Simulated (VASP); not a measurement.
# GW on Cu2O (Cuprite), part 3 of 4

How does the gap of Cu2O (Cuprite) change from the starting functional to GW? The cell has space group Pn-3m. The start is a cell from a database of measured crystal structures.

VASP 6.6.1, plane waves and PAW; the level of theory is named at each step.

So far, gap on the k-mesh (eV): step 3 (empty bands, functional LDA) 0.542.

The database entry behind the starting cell differs from later determinations by our own check (0.1 to 0.3 % short, probably kX units), so it need not match the best structure at ambient conditions.

## 4. evGW0 (continued)

Level of this step: evGW0 on LDA, no spin polarisation; plane waves and PAW (Cu_GW, O_GW) (VASP).

From OUTCAR (step 4):

```text
 Found     10 irreducible k-points:

   k-points           NKPTS =     10   k-points in BZ     NKDIM =     64   number of bands    NBANDS=    504

   NELECT =      56.0000    total number of electrons

 E-fermi :   3.3255

 QP shifts <psi_nk| G(iteration)W_0 |psi_nk>: iteration 1
 for sc-GW calculations column KS-energies equals QP-energies in previous step
 and V_xc(KS)=  KS-energies - (<T + V_ion + V_H > + <T+V_H+V_ion>^1  + <V_x>^1)
 k-point   1 :       0.0000    0.0000    0.0000
  band No.  KS-energies  QP-energies   sigma(KS)   V_xc(KS)     V^pw_x(r,r')   Z            occupation Imag(sigma)
    ...
     25       1.4908       1.1108     -20.8407     -20.2119     -29.7160       0.6043       2.0000      -0.1404
     26       3.0544       2.7707     -20.3217     -19.8902     -26.2762       0.6575       2.0000      -0.2200
     27       3.0544       2.7707     -20.3217     -19.8902     -26.2762       0.6575       2.0000      -0.2200
     28       3.0544       2.7707     -20.3217     -19.8902     -26.2762       0.6575       2.0000      -0.2200
     29       3.5965       4.2460     -18.0672     -19.0306     -16.7012       0.6742       0.0000      -0.4352
     30       4.2718       4.4905      -9.1813      -9.4638      -5.5279       0.7743       0.0000      -0.2227
     31       4.2718       4.4905      -9.1813      -9.4638      -5.5279       0.7743       0.0000      -0.2227
     32      10.9319      11.7565     -13.9889     -15.1033      -8.0872       0.7399       0.0000      -0.7887
    ...

 k-point   2 :       0.2500    0.0000    0.0000
  band No.  KS-energies  QP-energies   sigma(KS)   V_xc(KS)     V^pw_x(r,r')   Z            occupation Imag(sigma)
    ...
     25       1.5068       1.1962     -20.7771     -20.2567     -29.7055       0.5968       2.0000      -0.1095
     26       1.6900       1.3684     -17.1686     -16.6689     -23.1153       0.6438       2.0000      -0.1145
     27       2.9014       2.6293     -20.2237     -19.8086     -26.1688       0.6553       2.0000      -0.2156
     28       2.9014       2.6293     -20.2237     -19.8086     -26.1688       0.6553       2.0000      -0.2156
     29       4.1270       4.7669     -17.8066     -18.7444     -15.9175       0.6823       0.0000      -0.4315
     30       5.1901       5.4293     -10.2809     -10.5963      -6.9215       0.7585       0.0000      -0.2438
     31       5.6453       6.0732     -15.0179     -15.6195     -12.4161       0.7112       0.0000      -0.3369
     32      10.0182      10.3484     -10.3784     -10.8196      -5.3628       0.7483       0.0000      -0.4633
    ...

 k-point   3 :       0.5000    0.0000    0.0000
  band No.  KS-energies  QP-energies   sigma(KS)   V_xc(KS)     V^pw_x(r,r')   Z            occupation Imag(sigma)
    ...
     25       1.8707       1.5498     -21.0438     -20.5226     -29.3215       0.6157       2.0000      -0.1399
     26       1.8707       1.5498     -21.0438     -20.5226     -29.3215       0.6157       2.0000      -0.1399
     27       2.6457       2.4102     -19.9374     -19.5749     -25.7196       0.6496       2.0000      -0.2102
     28       2.6457       2.4102     -19.9374     -19.5749     -25.7196       0.6496       2.0000      -0.2102
     29       5.3248       5.9335     -17.3204     -18.2071     -14.6849       0.6864       0.0000      -0.4187
     30       5.3248       5.9335     -17.3204     -18.2071     -14.6849       0.6864       0.0000      -0.4187
     31       7.2700       7.5630     -10.7207     -11.1164      -6.7465       0.7406       0.0000      -0.2983
     32       7.2700       7.5630     -10.7207     -11.1164      -6.7465       0.7406       0.0000      -0.2983
    ...

 QP shifts <psi_nk| G(iteration)W_0 |psi_nk>: iteration 2
 k-point   1 :       0.0000    0.0000    0.0000
  band No. old QP-enery  QP-energies   sigma(KS)   T+V_ion+V_H  V^pw_x(r,r')   Z            occupation Imag(sigma)
    ...
     25       1.1108       0.9911     -20.7909      21.7027     -29.7160       0.6015       2.0000      -0.1393
     26       2.7707       2.7032     -20.2762      22.9446     -26.2762       0.6604       2.0000      -0.2193
     27       2.7707       2.7032     -20.2762      22.9446     -26.2762       0.6604       2.0000      -0.2193
     28       2.7707       2.7032     -20.2762      22.9446     -26.2762       0.6604       2.0000      -0.2193
     29       4.2460       4.3369     -18.2481      22.6271     -16.7012       0.6833       0.0000      -0.4456
     30       4.4905       4.5379      -9.1842      13.7356      -5.5279       0.7787       0.0000      -0.2217
     31       4.4905       4.5379      -9.1842      13.7356      -5.5279       0.7787       0.0000      -0.2217
     32      11.7565      11.8920     -14.0963      26.0352      -8.0872       0.7432       0.0000      -0.8333
    ...

 QP shifts <psi_nk| G(iteration)W_0 |psi_nk>: iteration 3
 k-point   1 :       0.0000    0.0000    0.0000
  band No. old QP-enery  QP-energies   sigma(KS)   T+V_ion+V_H  V^pw_x(r,r')   Z            occupation Imag(sigma)
    ...
     25       0.9911       0.9476     -20.7840      21.7027     -29.7160       0.6014       2.0000      -0.1401
     26       2.7032       2.6803     -20.2760      22.9446     -26.2762       0.6616       2.0000      -0.2200
     27       2.7032       2.6803     -20.2760      22.9446     -26.2762       0.6616       2.0000      -0.2200
     28       2.7032       2.6803     -20.2760      22.9446     -26.2762       0.6616       2.0000      -0.2200
     29       4.3369       4.3457     -18.2774      22.6271     -16.7012       0.6863       0.0000      -0.4403
     30       4.5379       4.5453      -9.1882      13.7356      -5.5279       0.7793       0.0000      -0.2217
     31       4.5379       4.5453      -9.1882      13.7356      -5.5279       0.7793       0.0000      -0.2217
     32      11.8920      11.9141     -14.1134      26.0352      -8.0872       0.7441       0.0000      -0.8389
    ...

 QP shifts <psi_nk| G(iteration)W_0 |psi_nk>: iteration 4
 k-point   1 :       0.0000    0.0000    0.0000
  band No. old QP-enery  QP-energies   sigma(KS)   T+V_ion+V_H  V^pw_x(r,r')   Z            occupation Imag(sigma)
    ...
     25       0.9476       0.9314     -20.7820      21.7027     -29.7160       0.6014       2.0000      -0.1405
     26       2.6803       2.6716     -20.2775      22.9446     -26.2762       0.6617       2.0000      -0.2204
     27       2.6803       2.6716     -20.2775      22.9446     -26.2762       0.6617       2.0000      -0.2204
     28       2.6803       2.6716     -20.2775      22.9446     -26.2762       0.6617       2.0000      -0.2204
     29       4.3457       4.3444     -18.2833      22.6271     -16.7012       0.6868       0.0000      -0.4387
     30       4.5453       4.5457      -9.1898      13.7356      -5.5279       0.7794       0.0000      -0.2218
     31       4.5453       4.5457      -9.1898      13.7356      -5.5279       0.7794       0.0000      -0.2218
     32      11.9141      11.9175     -14.1165      26.0352      -8.0872       0.7442       0.0000      -0.8398
    ...

[... 8 parts as in an earlier step ...]

[... 26 further parts left out ...]
```

Numbers from this step:

- quasiparticle gap on the mesh: 1.673 eV
- smallest direct quasiparticle gap on the mesh: 1.673 eV
- gap of the starting orbitals on the mesh: 0.5421 eV

QP gap by iteration, by row:

| iteration | gap (eV) | direct gap (eV) |
| --- | --- | --- |
| 1 | 1.475 | 1.475 |
| 2 | 1.634 | 1.634 |
| 3 | 1.665 | 1.665 |
| 4 | 1.673 | 1.673 |

GW takes the gap from 0.542 to 1.673 eV. The last pass still moved it by +7 meV. The value holds for 504 bands, ENCUTGW = 200 eV and this mesh, and isn't shown to be converged in them. VASP warns that the automatic setting of its frequency mesh failed and advises more k points, so the value is in doubt.

## 5. Orbitals for another starting point

This step: LDA, no spin polarisation; plane waves and PAW (Cu_GW, O_GW) (VASP 6.6.1).

A hybrid converges faster from good orbitals, so a cheap LDA run writes WAVECAR first.

INCAR reads:

```
SYSTEM = Cu2O
PREC = Accurate
ENCUT = 440
EDIFF = 1E-05
NELM = 100
ISMEAR = 0
SIGMA = 0.01
LREAL = .FALSE.
ALGO = Normal
GGA = CA
NBANDS = 34
LORBIT = 11
LWAVE = .TRUE.
LCHARG = .FALSE.
KPAR = 8
```

POSCAR reads:

```
Cu2O
1.0
    4.2600000000      0.0000000000      0.0000000000
    0.0000000000      4.2600000000      0.0000000000
    0.0000000000      0.0000000000      4.2600000000
Cu O
4 2
Direct
    0.2500000000      0.2500000000      0.2500000000
    0.2500000000      0.7500000000      0.7500000000
    0.7500000000      0.7500000000      0.2500000000
    0.7500000000      0.2500000000      0.7500000000
    0.0000000000      0.0000000000      0.0000000000
    0.5000000000      0.5000000000      0.5000000000
```

KPOINTS reads:

```
Automatic mesh
0
Gamma
4 4 4
0 0 0
```

Potentials, in the order of the species: Cu_GW and O_GW (LDA family, release 64).

Command:

```sh
$ mpirun -np 8 vasp_std
```

The program printed:

```text
[banner, memory and clock lines left out]
running    8 mpi-ranks, on    1 nodes
 distrk:  each k-point on    1 cores,    8 groups
 distr:  one band on    1 cores,    1 groups

 POSCAR found type information on POSCAR CuO
 POSCAR found :  2 types and       6 ions
 [... a notice as in an earlier step ...]

 LDA part: xc-table for (Slater(with rela. corr.)+CA(PZ))
 , standard interpolation
 POSCAR, INCAR and KPOINTS ok, starting setup
 FFT: planning ... GRIDC
 FFT: planning ... GRID_SOFT
 FFT: planning ... GRID
 WAVECAR not read
 entering main loop
       N       E                     dE             d eps       ncg     rms          rms(c)
[... 11 cycles as in an earlier step ...]
DAV:  12    -0.326292025025E+02    0.15400E-03   -0.40027E-04   912   0.288E-01    0.234E-02
DAV:  13    -0.326291995933E+02    0.29092E-05   -0.96090E-05   798   0.771E-02
   1 F= -.32629200E+02 E0= -.32629200E+02  d E =-.802728E-71
 writing wavefunctions
```

Wall time 5.6 s (8 MPI ranks of Intel Xeon Platinum 8259CL at 2.50GHz (Skylake/Cascade Lake), shared host); peak memory 1.2 GiB; 38 s of CPU time.

From OUTCAR (step 5):

```text
   NELECT =      56.0000    total number of electrons

 E-fermi :   3.1788

 k-point     1 :       0.0000    0.0000    0.0000
[... 14 lines left out ...]
  Total       -4.9168972     -4.9168972     -4.9168972     -0.0000000      0.0000000      0.0000000
  in kB     -101.8997010   -101.8997010   -101.8997010     -0.0000000      0.0000000      0.0000000
  external PRESSURE =    -101.8997010 kB  Pullay stress =       0.0000000 kB

 POSITION                                       TOTAL-FORCE (eV/Angst)
 -----------------------------------------------------------------------------------
      1.06500      1.06500      1.06500         0.000000     -0.000000     -0.000000
      1.06500      3.19500      3.19500        -0.000000     -0.000000      0.000000
      3.19500      3.19500      1.06500         0.000000      0.000000     -0.000000
      3.19500      1.06500      3.19500         0.000000     -0.000000      0.000000
      0.00000      0.00000      0.00000        -0.000000      0.000000     -0.000000
      2.13000      2.13000      2.13000        -0.000000      0.000000     -0.000000
 -----------------------------------------------------------------------------------
    total drift:                                0.000000      0.000000      0.000000

  FREE ENERGIE OF THE ION-ELECTRON SYSTEM (eV)
  ---------------------------------------------------
  free  energy   TOTEN  =       -32.6291995933 eV

  energy  without entropy=      -32.6291995933  energy(sigma->0) =      -32.62919959

[... 10 parts as in an earlier step ...]

[... 7 further parts left out ...]
```

Numbers from this step:

```
pressure : -10.19 GPa
```

The run ends at a pressure of -10.19 GPa.

## 6. Another starting point

This step: HSE06, no spin polarisation; plane waves and PAW (Cu_GW, O_GW) (VASP 6.6.1).

To see how much the result owes to its start, the ground state is made again with HSE06. EDIFF is tight for accurate orbitals, and a narrow smearing avoids fractional occupations.

INCAR reads:

```
SYSTEM = Cu2O
PREC = Accurate
ENCUT = 440
EDIFF = 1E-08
NELM = 100
ISMEAR = 0
SIGMA = 0.01
LREAL = .FALSE.
ALGO = Normal
LHFCALC = .TRUE.
AEXX = 0.25
GGA = PE
HFSCREEN = 0.2
LASPH = .TRUE.
NBANDS = 34
PRECFOCK = Fast
LORBIT = 11
LWAVE = .TRUE.
LCHARG = .FALSE.
KPAR = 8
```

POSCAR is that of step 5.

KPOINTS is that of step 5.

The run starts from files that an earlier step left in the folder.

Command:

```sh
$ mpirun -np 8 vasp_std
```

The program printed:

```text
[banner, memory and clock lines left out]
running    8 mpi-ranks, on    1 nodes
 distrk:  each k-point on    1 cores,    8 groups
 distr:  one band on    1 cores,    1 groups

 POSCAR found type information on POSCAR CuO
 POSCAR found :  2 types and       6 ions
 [... a notice as in an earlier step ...]

|                                                                             |
|               ----> ADVICE to this user running VASP <----                  |
|                                                                             |
|     You enforced a specific xc type in the INCAR file but a different       |
|     [... a line on the potential file left out ...]
|     I HOPE YOU KNOW WHAT YOU ARE DOING!                                     |
|                                                                             |

 LDA part: xc-table for (Slater+PW92), standard interpolation
 found WAVECAR, reading the header
 POSCAR, INCAR and KPOINTS ok, starting setup
 FFT: planning ... GRIDC
 FFT: planning ... GRID_SOFT
 FFT: planning ... GRID
 reading WAVECAR
 the WAVECAR file was read successfully
 initial charge from wavefunction
 entering main loop
       N       E                     dE             d eps       ncg     rms          rms(c)
DAV:   1    -0.322163168023E+02   -0.32216E+02   -0.58845E+00   938   0.308E+01    0.644E+00
DAV:   2    -0.316746232662E+02    0.54169E+00   -0.37971E+00   692   0.344E+01    0.448E+00
DAV:   3    -0.317340189350E+02   -0.59396E-01   -0.24823E-01   874   0.712E+00    0.251E+00
[... 10 lines left out ...]
DAV:  14    -0.317287766975E+02    0.51593E-07   -0.17945E-08   396   0.213E-03    0.268E-03
DAV:  15    -0.317287766816E+02    0.15929E-07   -0.14661E-08   378   0.172E-03    0.147E-03
DAV:  16    -0.317287766734E+02    0.81372E-08   -0.70034E-09   370   0.110E-03
   1 F= -.31728777E+02 E0= -.31728777E+02  d E =-.356069E-30
 writing wavefunctions
```

It took 6.9 min on 8 MPI ranks; peak memory 2.2 GiB; 55 min of CPU time.

From OUTCAR (step 6):

```text
   k-points           NKPTS =     10   k-points in BZ     NKDIM =     64   number of bands    NBANDS=     34

   NELECT =      56.0000    total number of electrons

  exchange ACFDT corr.  =         0.00000000  see jH, gK, PRB 81, 115126
[... 14 lines left out ...]
     32      12.5784      0.00000
     33      12.5784      0.00000
    ...

 POSITION                                       TOTAL-FORCE (eV/Angst)
 -----------------------------------------------------------------------------------
      1.06500      1.06500      1.06500        -0.000000      0.000000     -0.000000
      1.06500      3.19500      3.19500         0.000000      0.000000     -0.000000
      3.19500      3.19500      1.06500         0.000000     -0.000000      0.000000
      3.19500      1.06500      3.19500        -0.000000      0.000000      0.000000
      0.00000      0.00000      0.00000        -0.000000     -0.000000     -0.000000
      2.13000      2.13000      2.13000         0.000000      0.000000      0.000000
 -----------------------------------------------------------------------------------
    total drift:                                0.000020     -0.000017     -0.000002

  FREE ENERGIE OF THE ION-ELECTRON SYSTEM (eV)
  ---------------------------------------------------
  free  energy   TOTEN  =       -31.7287766734 eV

  energy  without entropy=      -31.7287766734  energy(sigma->0) =      -31.72877667

[... 8 parts as in an earlier step ...]

[... 8 further parts left out ...]
```

The PAW data sets were made with LDA, a small mismatch for this functional.

This step gave:

```
free energy (TOTEN)            : -31.73 eV
Fermi energy                   : 2.518 eV
gap on the k-mesh              : 2.032 eV
least direct gap on the k-mesh : 2.032 eV
```

## 7. Empty bands, functional HSE06

The next step needs empty bands that the ground-state run didn't converge, so the Hamiltonian is diagonalised exactly for NBANDS bands, in a single step. LOPTICS writes the k-derivatives of the orbitals (WAVEDER), which give the long-wavelength limit of the screening.

INCAR reads:

```
SYSTEM = Cu2O
PREC = Accurate
ENCUT = 440
ISMEAR = 0
SIGMA = 0.01
LREAL = .FALSE.
LHFCALC = .TRUE.
AEXX = 0.25
GGA = PE
HFSCREEN = 0.2
LASPH = .TRUE.
NBANDS = 504
PRECFOCK = Fast
ALGO = Exact
NELM = 1
LWAVE = .TRUE.
LCHARG = .FALSE.
LOPTICS = .TRUE.
NEDOS = 1000
CSHIFT = 0.1
```

POSCAR is that of step 6.

KPOINTS is that of step 6.

The WAVECAR or CHGCAR of an earlier step is read.

Command:

```sh
$ mpirun -np 8 vasp_std
```

The program printed:

```text
[banner, memory and clock lines left out]
running    8 mpi-ranks, on    1 nodes
[...]
[... a notice as in an earlier step ...]

 [... a notice as in an earlier step ...]

 LDA part: xc-table for (Slater+PW92), standard interpolation
 found WAVECAR, reading the header
  number of bands has changed, file:    34 present:   504
  trying to continue reading WAVECAR, but it might fail
 POSCAR, INCAR and KPOINTS ok, starting setup
[...]
reading WAVECAR
 random initialization beyond band           34
 the WAVECAR file was read successfully
 initial charge from wavefunction
 entering main loop
[... 3 lines left out ...]
 writing wavefunctions
 optical routines
 imaginary and real dielectric function
 recalculating local potential from charge density
 direction            1
 direction            2
 direction            3
```

Wall time 17 min (8 MPI ranks); peak memory 3.1 GiB.

From OUTCAR (step 7):

```text
 POSITION                                       TOTAL-FORCE (eV/Angst)
 -----------------------------------------------------------------------------------
      1.06500      1.06500      1.06500         0.000000      0.000000      0.000000
      1.06500      3.19500      3.19500        -0.000000      0.000000     -0.000000
      3.19500      3.19500      1.06500         0.000000     -0.000000     -0.000000
      3.19500      1.06500      3.19500        -0.000000     -0.000000      0.000000
      0.00000      0.00000      0.00000         0.000000      0.000000     -0.000000
      2.13000      2.13000      2.13000         0.000000      0.000000     -0.000000
 -----------------------------------------------------------------------------------
    total drift:                                0.000008     -0.000002      0.000008

  FREE ENERGIE OF THE ION-ELECTRON SYSTEM (eV)
  ---------------------------------------------------
  free  energy   TOTEN  =       -31.7287766663 eV

  energy  without entropy=      -31.7287766663  energy(sigma->0) =      -31.72877667

[... 2 parts as in an earlier step ...]

[... 1 further part left out ...]
[key lines of the parts left out:]
E-fermi :   2.5156
```

## Rerun on a finer frequency grid

One thing was left open. The log of the run of evGW0 on LDA for Cu2O with 504 bands and a gap of 1.673 eV says:

```text
|     Automatic setting of frequency mesh for GW failed. Frequency mesh       |
|     properly not suitable for determining QP energies. Consider             |
|     increasing number of kpoints.                                           |
```

With NOMEGA = 48 and the range left to VASP, the grid reaches 227 eV, and near 10 eV its points lie 0.61 eV apart. Its first step, 0.30 eV, is too large beside a starting gap of 0.54 eV. The warning suggests more k points, but the grid itself can be refined on the same mesh. A coarse grid also brings a wide broadening, because the default CSHIFT goes as OMEGAMAX/NOMEGA, and that shifts the quasiparticle levels.

The rerun takes more frequencies, sets the end of the grid's dense part (OMEGAMAX), and fixes CSHIFT so that grid and broadening can be tested one at a time. After a fresh ground state and empty bands, the GW step runs with these changes:

```diff
-NOMEGA = 48
+NOMEGA = 384
+MAXMEM = 1400
+OMEGAMAX = 30
+CSHIFT = 0.2
```

MAXMEM only caps each rank's memory. Started by `mpirun -np 28 vasp_std`, it gives these band edges in OUTCAR:

```text
 k-point   1 :       0.0000    0.0000    0.0000
  band No. old QP-enery  QP-energies   sigma(KS)   T+V_ion+V_H  V^pw_x(r,r')   Z            occupation Imag(sigma)
    ...
     28       2.7361       2.7295     -20.2188      22.9448     -26.2763       0.6547       2.0000       0.0482
     29       4.3494       4.3502     -18.2767      22.6273     -16.7012       0.6793       0.0000      -0.0621
```

One finer run alone wouldn't show convergence, so it is part of a series:

| run | NOMEGA | OMEGAMAX (eV) | CSHIFT (eV) | spacing near 10 eV (eV) | grid warning | gap (eV) | wall time |
| --- | --- | --- | --- | --- | --- | --- | --- |
| first run | 48 | default | default | 0.61 | yes | 1.673 | 29 min |
| the same again | 48 | default | default | 0.61 | yes | 1.672 | 18 min |
| test | 192 | 30 | 0.4 | 0.20 | no | 1.658 | 28 min |
| test | 192 | 30 | 0.2 | 0.20 | no | 1.621 | 33 min |
| rerun | 384 | 30 | 0.2 | 0.15 | no | 1.621 | 46 min |
| test | 384 | 30 | 0.1 | 0.15 | no | 1.609 | 47 min |

Doubling the grid from 192 to 384 points moves the gap by under 1 meV, and the warning is gone. Halving the broadening from 0.4 to 0.2 eV moves it by 37 meV, and halving it again by 12 meV. So the frequency integration is now good to about 0.03 eV. The first run was on 8 MPI ranks of Intel Xeon Platinum 8259CL at 2.50GHz (Skylake/Cascade Lake), shared host. The new runs used another build of VASP 6.6.1, on 28 MPI ranks of AMD EPYC (Zen 4) in a virtual machine, shared host.

The quasiparticle gap on this mesh is 1.62 eV, not 1.67 eV: the first grid put it 0.05 eV (3 %) too high. The GW correction to the starting gap is +1.08 eV in place of +1.13 eV. Any other number above that rests on the quasiparticle levels is still that of the coarse grid. The reruns keep the bands, response cutoff and k mesh of the first, so they say nothing about convergence in those.

(Continued in part 4 of 4.)

[Lines on the potential files, build, host, timing and source positions are cut from VASP's logs without a mark.]

[Logs are printed without paths, hosts, clocks, repeated set-up lines and the standing remarks that a program may print on its own settings, such as how far it seeks lower states.]

[Hosts, paths, dates, database ids (printed as entryN), source tags and the programs' standing remarks are cut or masked in the printed files.]

[Pressures printed for these runs are not shown converged in the cutoff: they can be off by several GPa and have the wrong sign.]

[In band tables of VASP the shares of atoms and orbitals are scaled to a sum of 1 inside the atoms' spheres.]
